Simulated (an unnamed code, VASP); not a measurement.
# Cross-check of Cu3Ni2 (Ni-Cu-Cu-Cu-Ni stack, (111) layers) between VASP and the unnamed code

Wanted: the spread between two codes on one cell, functional and k mesh. The cell is taken from a series of runs on this material, whose earlier steps may have relaxed, scaled, displaced or heated it; both programs get it as it stands.

Program: the unnamed code. Level of theory: plane waves, with VASP 6.6.1 beside it; PBE. Results are calculated unless marked as measured.

**1. The starting structure**

The cell holds 5 atoms: 2 Ni and 3 Cu. Cell: a = 2.487 Å, b = 2.487 Å, c = 40.474 Å, α = 90.0°, β = 90.0°, γ = 120.0°. It derives from Cu3Ni2. Vacuum lies along c.

**2. The unnamed code: zone-centre phonons, PBE**

The unnamed code runs on its PAW soft_1 files.

Second derivatives magnify differences that forces hide, and they need a tight electronic threshold.

input.yaml

```yaml
crystal:
  lattice:
    - [2.4873045974, 0.0, 0.0]
    - [-1.2436522987, 2.1540689683, 0.0]
    - [0.0, 0.0, 40.4738775071]
  atoms:
    - { symbol: Ni, position: [0.0, 0.0, 0.1351835129] }
    - { symbol: Cu, position: [0.3333333333, 0.6666666667, 0.1859842716] }
    - { symbol: Cu, position: [0.6666666667, 0.3333333333, 0.238881733] }
    - { symbol: Cu, position: [0.0, 0.0, 0.2917791944] }
    - { symbol: Ni, position: [0.3333333333, 0.6666666667, 0.3425799531] }
  periodic: [true, true, false]
kpoints:
  mp_grid: { grid: [8, 8, 1] }
hamiltonian:
  xc: pbe
  pseudopotentials: { kind: paw, paw: { folder: soft_1 } }
scf:
  occupations: { method: methfessel_paxton, width: 0.2 }
output:
  eigenvalues: true
phonons:
  method: dfpt
  qmesh: [2, 2, 1]
  temperatures: { t_max: 1000, t_step: 50 }
  qpath:
    path:
      - [0.0, 0.0, 0.0]
      - [0.5, 0.0, 0.0]
      - [0.33333333, 0.33333333, 0.0]
      - [0.0, 0.0, 0.0]
    npoints: 10
```

Started as:

```console
$ dft run input.yaml --threads 4 --pin off --max-ram 12288MiB --backend cpu --events-out ev --progress --plain --runs-dir out
```

Numbers of over 12 decimals in the logs are rounded to 6 here.

What it wrote:

```text
Warning: crystal.symmetry: narrowed to the stabiliser of the run's FFT grids — unitary ops 12 → 6. A phonons.method: dfpt run fills in the rows of the dynamical matrix that it does not solve by its symmetry operations, which is exact only for operations that map its FFT grids onto themselves: filled in by any other, the frequencies could depend on the order in which like atoms are typed, or, by more than the grids' own error, on where the crystal sits among the grids' points. Excluded: 6 operations. The run can therefore solve more perturbations, solve them on more k-points, or both, and cost more. [rest of the remark cut]
Engine: dft, aarch64-unknown-linux-gnu
Pseudopotentials: kind: paw
Pseudopotential: Ni, paw, valence charge 18, recommended cutoff 420 eV (normal), soft_1/Ni.paw
Pseudopotential: Cu, paw, valence charge 19, recommended cutoff 420 eV (normal), soft_1/Cu.paw
Functional definition: PBE
  parameter kappa = 0.804
  parameter beta = 0.066725
  exchange = pbe_x(kappa = kappa, mu = beta*pi^2/3)
  correlation = pbe_c(beta = beta)
Crystal: 5 atoms, lattice volume = 216.852 Å³
Basis set: ecut = 420 eV, 4065 PW (Γ), exchange–correlation on 36×36×576 points (8 copies of the dense FFT grid, shifted against one another)
Bands: 56, of which v1, the nominal top of the filled ones, is band 47 counted from 1 (46 counted from 0)
Symmetry: 12 space group operations
k-points: 10 of 64 (irreducible under 6 space group operations, time reversal used)
Non-local potential: Ni, projectors of the file, l = 0: 3, l = 1: 2, l = 2: 3, l = 3: 1
Non-local potential: Cu, projectors of the file, l = 0: 3, l = 1: 2, l = 2: 3, l = 3: 1
PAW form: soft (Blöchl's): semilocal exchange-correlation on the pseudo side does not see the compensation charge
PAW one-centre angular grid: Ni, 590 points (default); XC on 64 Gauss nodes
PAW one-centre angular grid: Cu, 590 points (default); XC on 64 Gauss nodes
Initial density: superposition of atomic densities (neutral atoms: chi_scale 0, normalization atom)
Initial wavefunctions: pseudopotential atomic-orbital guess
Functional: x = pbe(κ = 0.804, μ = 0.219515), c = pbe(β = 0.066725)
SCF iter   1: F=—  HF=-31566.374292 eV  |F-HF|=—  |Δ(HF+E_count)|=         —  Δρ=2.83e-1  dr2=2.90e2  ethr=3.10e-3  ⟨swp⟩=16.5  Hψ=3903  notcnv=0  defer=3
preconditioner: auto → LDOS  [metal: Δε(μ)=0.027 eV  Ē_g=8.015 eV  σ=0.200 eV  W_gap=0.11  n_scr=30 (ndim 8)  ℏωp=18.4 eV  f_vac=0.702  D(μ)=9.78/eV (n_scr^D=36)  β→1.0]
SCF iter   2: F=—  HF=-31649.042585 eV  |F-HF|=—  |Δ(HF+E_count)|=    8.27e1  S|Δr|=    0.00e0  Δρ=7.60e-1  dr2=3.06e3  ethr=3.10e-3  ⟨swp⟩=10.2  Hψ=2478  notcnv=0  defer=27  recentre
SCF iter   3: F=—  HF=-31556.543346 eV  |F-HF|=—  |Δ(HF+E_count)|=    9.25e1  S|Δr|=    0.00e0  Δρ=1.15e-1  dr2=4.70e1  ethr=3.10e-3  ⟨swp⟩=5.8  Hψ=2277  notcnv=0  defer=13
[...]
SCF iter  13: F=—  HF=-31553.569317 eV  |F-HF|=—  |Δ(HF+E_count)|=   3.26e-5  S|Δr|=    0.00e0  Δρ=7.42e-4  dr2=6.77e-4  ethr=1.31e-6  ⟨swp⟩=3.2  Hψ=1212  notcnv=0  defer=32
SCF iter  14: F=—  HF=-31553.569205 eV  |F-HF|=—  |Δ(HF+E_count)|=   1.12e-4  S|Δr|=    0.00e0  Δρ=1.90e-4  dr2=9.57e-5  ethr=7.28e-7  ⟨swp⟩=3.1  Hψ=1000  notcnv=0  defer=32
SCF iter  15: F=—  HF=-31553.569224 eV  |F-HF|=—  |Δ(HF+E_count)|=   1.85e-5  S|Δr|=    0.00e0  Δρ=7.12e-5  dr2=1.54e-5  ethr=1.03e-7  ⟨swp⟩=2.4  Hψ=829  notcnv=0  defer=32
SCF iter  16: F=—  HF=-31553.569212 eV  |F-HF|=—  |Δ(HF+E_count)|=   1.16e-5  S|Δr|=    0.00e0  Δρ=4.90e-5  dr2=6.96e-6  ethr=1.66e-8  ⟨swp⟩=2.8  Hψ=899  notcnv=0  defer=32
SCF iter  17: F=—  HF=-31553.569286 eV  |F-HF|=—  |Δ(HF+E_count)|=   7.39e-5  S|Δr|=    0.00e0  Δρ=4.08e-6  dr2=6.14e-8  ethr=7.49e-9  ⟨swp⟩=1.7  Hψ=711  notcnv=0  defer=32
SCF iter  18: F=—  HF=-31553.569286 eV  |F-HF|=—  |Δ(HF+E_count)|=   2.23e-7  S|Δr|=    0.00e0  Δρ=5.61e-6  dr2=6.42e-8  ethr=6.60e-11  ⟨swp⟩=3.7  Hψ=1341  notcnv=0  defer=32
SCF iter  19: F=—  HF=-31553.569286 eV  |F-HF|=—  |Δ(HF+E_count)|=   1.48e-8  S|Δr|=    0.00e0  Δρ=5.90e-6  dr2=5.34e-8  ethr=6.60e-11  ⟨swp⟩=2.5  Hψ=863  notcnv=0  defer=32
SCF iter  20: F=—  HF=-31553.569286 eV  |F-HF|=—  |Δ(HF+E_count)|=  1.78e-10  S|Δr|=    0.00e0  Δρ=1.74e-6  dr2=4.09e-9  ethr=5.74e-11  ⟨swp⟩=1.9  Hψ=725  notcnv=0  defer=32
SCF iter  21: F=—  HF=-31553.569286 eV  |F-HF|=—  |Δ(HF+E_count)|=   3.30e-9  S|Δr|=    0.00e0  Δρ=4.64e-7  dr2=4.93e-10  ethr=4.39e-12  ⟨swp⟩=3.2  Hψ=1111  notcnv=0  defer=32
SCF iter  22: F=—  HF=-31553.569286 eV  |F-HF|=—  |Δ(HF+E_count)|=   2.11e-9  S|Δr|=    0.00e0  Δρ=3.36e-7  dr2=1.34e-10  ethr=1.00e-12  ⟨swp⟩=2.4  Hψ=882  notcnv=0  defer=32
SCF iter  23: F=—  HF=-31553.569286 eV  |F-HF|=—  |Δ(HF+E_count)|=  5.24e-10  S|Δr|=    0.00e0  Δρ=2.12e-7  dr2=4.85e-11  ethr=1.00e-12  ⟨swp⟩=1.6  Hψ=658  notcnv=0  defer=32
SCF iter  24: F=—  HF=-31553.569286 eV  |F-HF|=—  |Δ(HF+E_count)|=  5.09e-11  S|Δr|=    0.00e0  Δρ=1.14e-7  dr2=1.86e-11  ethr=1.00e-12  ⟨swp⟩=1.5  Hψ=673  notcnv=0  defer=32
SCF iter  25: F=-31553.569286 eV  HF=-31553.569286 eV  |F-HF|=8.15e-10  |Δ(HF+E_count)|=  1.93e-10  S|Δr|=    0.00e0  Δρ=8.55e-8  dr2=7.91e-12  ethr=1.00e-12  ⟨swp⟩=22.4  Hψ=4309  notcnv=0
SCF 1 converged in 25 iterations: F = -31553.569286 eV  dr2 = 7.91e-12
  greatest PAW one-centre occupation: 1.001 electrons in one spin orbital (limit 2), on the Ni atom at site 4 (counted from 0), in its partial waves of l = 1
phonons: the bands overlap, so this run is a metal and interpolates without the dipole-dipole term. If the crystal is really an insulator or semiconductor, its LO-TO splitting is missing
NSCF: frozen V_eff on 10 k-points
WARN: eigensolver did not converge (k=3): 1 band(s) unlocked after 2 eigensolves, warm-restarted (20 sweeps on the last) at ethr=4.32e-12 eV (storage-precision floor; scheduled 1.00e-12 eV) (lowest unlocked band 55, counted from 0; max residual 3.05e-5 eV among the unlocked bands, 3.05e-5 eV over every band; other slots of this pass that fall short are told together in one closing line; warning suppressed until the next SCF loop or pass starts)
WARN: eigensolver did not converge in 5 slots of this pass, the one above among them; of largest residual over every band (k=9): 1 band(s) unlocked (lowest unlocked band 55, counted from 0; max residual 1.41e-3 eV among the unlocked bands, 1.41e-3 eV over every band); of lowest unlocked band (k=3): band 55
NSCF: frozen V_eff on 21 k-points
DFPT response loops at q = (0, 0, 0) (fractional): preconditioner auto → none (partly filled bands, converged f_vac=0.710); β = 0.50; Broyden in place of MSR1
NSCF: frozen V_eff on 42 k-points
DFPT response loops at q = (0, -0.5, 0) (fractional): mixed as the last ones told, above
SCF converged after 25 iterations
Stability not checked: this state was not tested for a lower state beside it, because cold or Methfessel-Paxton smearing, or corrected tetrahedra, fill the levels in a way that the test cannot read (fill_not_monotonic; see scf.lower_state_search)
Free energy (F): -31553.569286 eV
Harris-Foulkes:  -31553.569286 eV  (|F-HF|=8.15e-10)
Internal energy: -31553.573672 eV  (E = F + TS)
E sigma→0 (E₀):  -31553.570382 eV
Entropy (-TS):   0.004386 eV (0.877 meV/atom)
Fermi energy:    -5.284017 eV
--- Per-component energies (eV) ---
  E_band       = -3724.694240
  E_kinetic    = 1464.147026
  E_local      = -997246.185128  (includes V_loc(G=0)·N_el)
  E_nonlocal   = 2436.256437
  E_hartree    = 496802.008667
  E_xc         = -430.975511
  E_vxc        = -556.068084  (∫ρ·V_xc dr)
  E_paw        = -8760.890823  (= ΣΔE_a)
  E_vpaw       = -3426.867057  (= ΣTr[D̂ρ^β])
  E_aug_tail   = 0.005068  (compensation charges beyond the density's cutoff)
  E_ewald      = 474182.060592
  E_smearing   = 0.004386  (= −TS)
  E_closure    = 0.000000  (closes the sum)
  Σ components = -31553.569286   (vs F -31553.569286, Δ=0.00e0)
--- Band table (eV; the first three rows and the last of 10) ---
  k-point 0: bands = [... 43 lower, -6.6337, -6.6337, -5.6695, -5.3693, -5.3693, -5.3676, -5.3676, -5.2411, ... 5 higher]
  k-point 1: bands = [... 43 lower, -6.4497, -6.2324, -6.1493, -5.9859, -5.4055, -5.4034, -4.5534, -3.9141, ... 5 higher]
  k-point 2: bands = [... 43 lower, -6.0687, -5.9264, -5.9250, -5.4938, -5.4901, -5.1802, -3.3220, -1.8458, ... 5 higher]
  k-point 9: bands = [... 43 lower, -5.5912, -5.5905, -2.6369, -2.1693, -1.6008, -0.7095, -0.2929, 0.3866, ... 5 higher]
  ° read free of the cell's end (the report's vacuum.weakly_bound_levels)
--- Phonons (Γ-DFPT): 10 representative perturbations + reference (Σ response iterations 57) ---
  ASR residual: 2.394e-4 → 0.000e0 eV/Å²; symmetrization residual: 6.179e-5 eV/Å²
  The last average, over the group as it would stand without the narrowing to the FFT grids, took up to 5.313e-5 eV/Å² of the zone centre's force constants
  ASR residual per site (eV/Å²): 2.39e-4 1.11e-4 2.18e-4 4.07e-5 1.32e-4
  Γ frequencies (cm⁻¹): 0.00 0.00 0.00 34.03 34.03 69.12 69.12 84.57 95.45 95.45 104.29 104.29 168.96 232.94 250.21
--- Phonons (arbitrary-q DFPT): 2 irreducible q on the 2×2×1 mesh ---
  q = [0.0000, 0.0000, 0.0000] (star 1, of the zone-centre solve; hermiticity 1.42e-5, symmetrization 1.91e-11, taken by the last average 6.13e-6): 0.00 0.00 0.00 34.03 34.03 69.12 69.12 84.57 95.45 95.45 104.29 104.29 168.96 232.94 250.21
  q = [0.0000, -0.5000, 0.0000] (star 3, 15 solved perturbations on 21 of 64 k-point pairs; hermiticity 2.24e-6, symmetrization 1.10e-10, taken by the last average 3.15e-6): 116.99 137.99 142.08 153.94 161.22 169.79 179.86 181.06 187.26 188.78 237.98 241.32 268.92 275.43 279.40
  sum rule: each row above includes the acoustic sum rule's correction from the zone centre's row sums; it moved no ω² by more than (1.05 cm⁻¹)²
  mesh force constants: q→R imaginary residual 1.40e-17; ASR residual 2.394e-4 → 0.000e0 eV/Å²; symmetrization residual 7.105e-15 eV/Å²
  interpolated dispersion: 31 rows × 15 modes
  density of states and harmonic sums: on the 28×28×1 q-mesh, interpolated from the force constants of a 2×2×1 supercell (no non-analytic term)
  largest difference from the sums on the solved wave vectors: F 6.97e-2 eV, S 1.33e-4 and C_V 6.36e-5 eV/K
  zero-point energy: 0.163294 eV/cell   skipped modes (ω ≤ 0): 4, of them read as no rigid motion or as one in doubt: 1 (7.653e-3 modes/cell left out, lowest -2.02 cm⁻¹)   left out of the sums: 7.65e-4 of the cell's modes: C_V's classical limit lies that fraction below 3 k_B per atom; for a crystal, a wire or a layer, F and S can be off by more, and a phonons.interpolated_qmesh denser along its periods is the remedy for the sampling
```

Run time: 4.4 min. Hardware: 4 threads of Arm Neoverse V2, shared host; peak memory 1.3 GiB.

The column dr2 measures how far the density is from self-consistency, as an energy; F and HF (Harris–Foulkes) agree once it is small.

[end of part 1 of 3]

[Lines on the potential files, build, host, timing and source positions are cut from VASP's logs without a mark.]

[Logs are printed without paths, hosts, clocks, repeated set-up lines and the standing remarks that a program may print on its own settings, such as how far it seeks lower states.]

[Hosts, paths, dates, database ids (printed as entryN), source tags and the programs' standing remarks are cut or masked in the printed files.]

[VASP runs that did not converge can be left out without a line of their own.]
